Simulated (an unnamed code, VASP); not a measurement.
# Te2W: VASP beside the unnamed code

Wanted: the spread between two codes on one cell, functional and k mesh. The cell is taken from a series of runs on this material, whose earlier steps may have relaxed, scaled, displaced or heated it; both programs get it as it stands.

Main program and level: unnamed code; plane waves, with VASP 6.6.1 beside it; PBEsol.

## 1. The structure

The cell holds 3 atoms: 1 W and 2 Te. Cell: a = 3.495 Å, b = 3.522 Å, c = 31.000 Å, α = 90.0°, β = 90.0°, γ = 119.8°. Vacuum lies along c.

As a file:

```cif
data_structure
_symmetry_space_group_name_H-M 'P 1'
_symmetry_Int_Tables_number 1
_cell_length_a 3.4953
_cell_length_b 3.5215
_cell_length_c 31.0000
_cell_angle_alpha 90.000
_cell_angle_beta 90.000
_cell_angle_gamma 119.754
_cell_volume 331.26
loop_
_atom_site_label
_atom_site_type_symbol
_atom_site_fract_x
_atom_site_fract_y
_atom_site_fract_z
_atom_site_occupancy
W1 W 0.33387 0.66775 0.32258 1
Te2 Te 0.66640 0.33279 0.38076 1
Te3 Te 0.66640 0.33279 0.26440 1
```

## 2. The unnamed code: zone-centre phonons, PBEsol

The unnamed code runs on its PAW soft_1 files.

Second derivatives magnify differences that forces hide, and they need a tight electronic threshold.

input.yaml

```yaml
crystal:
  lattice:
    - [3.4952615932, 0.0, 0.0]
    - [-1.7476307966, 3.0572551859, 0.0]
    - [0.0, 0.0, 31.0]
  atoms:
    - { symbol: W, position: [0.3338732056, 0.6677464112, 0.3225806452] }
    - { symbol: Te, position: [0.6663967305, 0.3327934611, 0.3807639002] }
    - { symbol: Te, position: [0.6663967305, 0.3327934611, 0.2643973902] }
  periodic: [true, true, false]
kpoints:
  mp_grid: { grid: [9, 9, 1] }
hamiltonian:
  xc: pbesol
  pseudopotentials: { kind: paw, paw: { folder: soft_1 }, xc_functional: pbe }
scf:
  occupations: { method: fixed }
output:
  eigenvalues: true
phonons:
  method: dfpt
```

On the command line:

```bash
$ dft run input.yaml --threads 4 --pin off --max-ram 16384MiB --backend cpu --events-out ev --progress --plain --runs-dir out
```

Numbers of over 12 decimals in the logs are rounded to 6 here.

The log of the run:

```text
Warning: crystal.symmetry: narrowed to the stabiliser of the run's FFT grids — unitary ops 4 → 2. A phonons.method: dfpt run fills in the rows of the dynamical matrix that it does not solve by its symmetry operations, which is exact only for operations that map its FFT grids onto themselves: filled in by any other, the frequencies could depend on the order in which like atoms are typed, or, by more than the grids' own error, on where the crystal sits among the grids' points. Excluded: 2 operations. The run can therefore solve more perturbations, solve them on more k-points, or both, and cost more. [rest of the remark cut]
Engine: dft, aarch64-unknown-linux-gnu
Pseudopotentials: kind: paw
Pseudopotential: W, paw, valence charge 14, recommended cutoff 420 eV (normal), soft_1/W.paw
Pseudopotential: Te, paw, valence charge 16, recommended cutoff 420 eV (normal), soft_1/Te.paw
Functional definition: PBEsol
  exchange = pbesol_x
  correlation = pbesol_c
Crystal: 3 atoms, lattice volume = 331.263 Å³
Basis set: ecut = 420 eV, 6421 PW (Γ), exchange–correlation on 48×48×432 points (8 copies of the dense FFT grid, shifted against one another)
Bands: 28, of which v1, the nominal top of the filled ones, is band 23 counted from 1 (22 counted from 0)
Symmetry: 4 space group operations
k-points: 25 of 81 (irreducible under 2 space group operations, time reversal used)
Non-local potential: W, projectors of the file, l = 0: 3, l = 1: 2, l = 2: 2, l = 3: 1
Non-local potential: Te, projectors of the file, l = 0: 2, l = 1: 2, l = 2: 2, l = 3: 1
PAW form: soft (Blöchl's): semilocal exchange-correlation on the pseudo side does not see the compensation charge
PAW frozen core: W, regenerated for the run's functional, and the local potential with it (the file was generated under x = pbe(κ = 0.804, μ = 0.219515), c = pbe(β = 0.066725))
PAW frozen core: Te, regenerated for the run's functional, and the local potential with it (the file was generated under x = pbe(κ = 0.804, μ = 0.219515), c = pbe(β = 0.066725))
PAW one-centre angular grid: W, 590 points (default); XC on 64 Gauss nodes
PAW one-centre angular grid: Te, 590 points (default); XC on 64 Gauss nodes
Initial density: superposition of atomic densities (neutral atoms: chi_scale 0, normalization atom)
Initial wavefunctions: pseudopotential atomic-orbital guess
Functional: x = pbesol(κ = 0.804, μ = 0.123457), c = pbesol(β = 0.046)
SCF iter   1: F=—  HF=-24061.448867 eV  |F-HF|=—  |Δ(HF+E_count)|=         —  Δρ=1.44e-2  dr2=2.63e0  ethr=3.10e-3  ⟨swp⟩=7.1  Hψ=3622  notcnv=0  defer=69
preconditioner: auto → Resta (q_TF=auto, 1.963 Å⁻¹)  ε∞=2.2  [insulator: Δε(μ)=0.907 eV  Ē_g=7.775 eV  n_scr=18 (ndim 8)  ℏωp=8.7 eV  f_vac=0.744  ε∞_Penn≈2.2  vacuum switching on, ρ_ref=4.4e-3 e/Å³]
SCF iter   2: F=—  HF=-24061.248058 eV  |F-HF|=—  |Δ(HF+E_count)|=   2.01e-1  Δρ=1.43e-2  dr2=1.94e0  ethr=3.10e-3  ⟨swp⟩=4.6  Hψ=1690  notcnv=0  defer=61
SCF iter   3: F=—  HF=-24060.999913 eV  |F-HF|=—  |Δ(HF+E_count)|=   2.48e-1  Δρ=5.34e-3  dr2=1.77e-1  ethr=3.10e-3  ⟨swp⟩=3.8  Hψ=1104  notcnv=0  defer=72
SCF iter   4: F=—  HF=-24060.966967 eV  |F-HF|=—  |Δ(HF+E_count)|=   3.29e-2  Δρ=1.58e-3  dr2=6.07e-3  ethr=3.84e-4  ⟨swp⟩=3.2  Hψ=1343  notcnv=0  defer=75
SCF iter   5: F=—  HF=-24060.967214 eV  |F-HF|=—  |Δ(HF+E_count)|=   2.46e-4  Δρ=5.00e-4  dr2=4.34e-4  ethr=1.32e-5  ⟨swp⟩=3.7  Hψ=1543  notcnv=0  defer=75
SCF iter   6: F=—  HF=-24060.967353 eV  |F-HF|=—  |Δ(HF+E_count)|=   1.40e-4  Δρ=1.31e-4  dr2=6.05e-5  ethr=9.43e-7  ⟨swp⟩=3.6  Hψ=1570  notcnv=0  defer=75
SCF iter   7: F=—  HF=-24060.967335 eV  |F-HF|=—  |Δ(HF+E_count)|=   1.88e-5  Δρ=3.32e-5  dr2=4.53e-6  ethr=1.31e-7  ⟨swp⟩=3.5  Hψ=1488  notcnv=0  defer=75
SCF iter   8: F=—  HF=-24060.967418 eV  |F-HF|=—  |Δ(HF+E_count)|=   8.38e-5  Δρ=1.52e-5  dr2=9.16e-7  ethr=9.85e-9  ⟨swp⟩=3.7  Hψ=1586  notcnv=0  defer=73
SCF iter   9: F=—  HF=-24060.967418 eV  |F-HF|=—  |Δ(HF+E_count)|=   3.70e-8  Δρ=1.70e-6  dr2=8.90e-9  ethr=1.99e-9  ⟨swp⟩=2.9  Hψ=1346  notcnv=0  defer=73
SCF iter  10: F=—  HF=-24060.967418 eV  |F-HF|=—  |Δ(HF+E_count)|=   3.76e-9  Δρ=1.28e-6  dr2=6.37e-9  ethr=1.93e-11  ⟨swp⟩=4.0  Hψ=1627  notcnv=0  defer=73
SCF iter  11: F=-24060.967418 eV  HF=-24060.967418 eV  |F-HF|=1.31e-10  |Δ(HF+E_count)|=  5.93e-10  Δρ=9.06e-8  dr2=3.25e-11  ethr=1.00e-12  ⟨swp⟩=27.4  Hψ=8818  notcnv=0
SCF 1 converged in 11 iterations: F = -24060.967418 eV  dr2 = 3.25e-11
  greatest PAW one-centre occupation: 0.999 electrons in one spin orbital (limit 2), on the W atom at site 0 (counted from 0), in its partial waves of l = 0
DFPT response loops at Γ: preconditioner auto → none (the input reference at scf.mixing.eps_inf says where Resta's filter doesn't serve); β = 0.50; Broyden in place of MSR1
SCF converged after 11 iterations
Free energy (F): -24060.967418 eV
Harris-Foulkes:  -24060.967418 eV  (|F-HF|=1.31e-10)
Internal energy: -24060.967418 eV  (E = F + TS)
E sigma→0 (E₀):  -24060.967418 eV
Fermi energy:    -4.764087 eV
--- Per-component energies (eV) ---
  E_band       = -1407.803381
  E_kinetic    = 769.395689
  E_local      = -109753.448763  (includes V_loc(G=0)·N_el)
  E_nonlocal   = 115.797346
  E_hartree    = 54427.941114
  E_xc         = -509.063453
  E_vxc        = -435.195041  (∫ρ·V_xc dr)
  E_paw        = -17640.462540  (= ΣΔE_a)
  E_vpaw       = -960.234972  (= ΣTr[D̂ρ^β])
  E_aug_tail   = 0.000315  (compensation charges beyond the density's cutoff)
  E_ewald      = 48527.901394
  E_core_change = 0.971480  (= ΣΔE_core)
  E_smearing   = -0.000000  (= −TS)
  E_closure    = -0.000000  (closes the sum)
  Σ components = -24060.967418   (vs F -24060.967418, Δ=0.00e0)
--- Band table (eV; the first three rows and the last of 25) ---
  k-point 0: bands = [... 19 lower, -6.5405, -5.6763, -5.6052, -5.3343, -1.5857 (-1.5857°), -1.5204 (-1.5204°), -1.3135 (-1.3135°), -1.2039, ... 1 higher]
  k-point 1: bands = [... 19 lower, -6.3879, -5.8545, -5.6838, -5.3585, -2.2278, -2.1230, -1.5562 (-1.5562°), -1.3205, ... 1 higher]
  k-point 2: bands = [... 19 lower, -6.3785, -6.0603, -5.9819, -5.6105, -3.0866, -2.3490, -2.2252, -0.9633, ... 1 higher]
  k-point 24: bands = [... 19 lower, -7.8332, -7.2971, -6.1513, -5.2666, -3.3151, -2.6684, -2.4430, -0.7818, ... 1 higher]
  ° read free of the cell's end (the report's vacuum.weakly_bound_levels)
--- Phonons (Γ-DFPT): 9 representative perturbations + reference, on 25 of 81 k-points (Σ response iterations 35) ---
  ASR residual: 2.404e-4 → 0.000e0 eV/Å²; symmetrization residual: 7.200e-6 eV/Å²
  The last average, over the group as it would stand without the narrowing to the FFT grids, took up to 5.736e-6 eV/Å² of the zone centre's force constants
  ASR residual per site (eV/Å²): 2.40e-4 5.78e-5 5.36e-5
  Γ frequencies (cm⁻¹): 0.00 0.00 0.00 121.71 122.04 178.71 197.38 198.30 246.53
  non-analytic LO–TO correction: not included (Born effective charges unavailable; polar crystals: no LO–TO splitting at Γ)
```

It took 62 s on 4 threads of Arm Neoverse V2, shared host; peak memory 1.2 GiB.

(Part 1 of 2 ends here.)

[Lines on the potential files, build, host, timing and source positions are cut from VASP's logs without a mark.]

[Logs are printed without paths, hosts, clocks, repeated set-up lines and the standing remarks that a program may print on its own settings, such as how far it seeks lower states.]

[Hosts, paths, dates, database ids (printed as entryN), source tags and the programs' standing remarks are cut or masked in the printed files.]

[VASP runs that did not converge can be left out without a line of their own.]
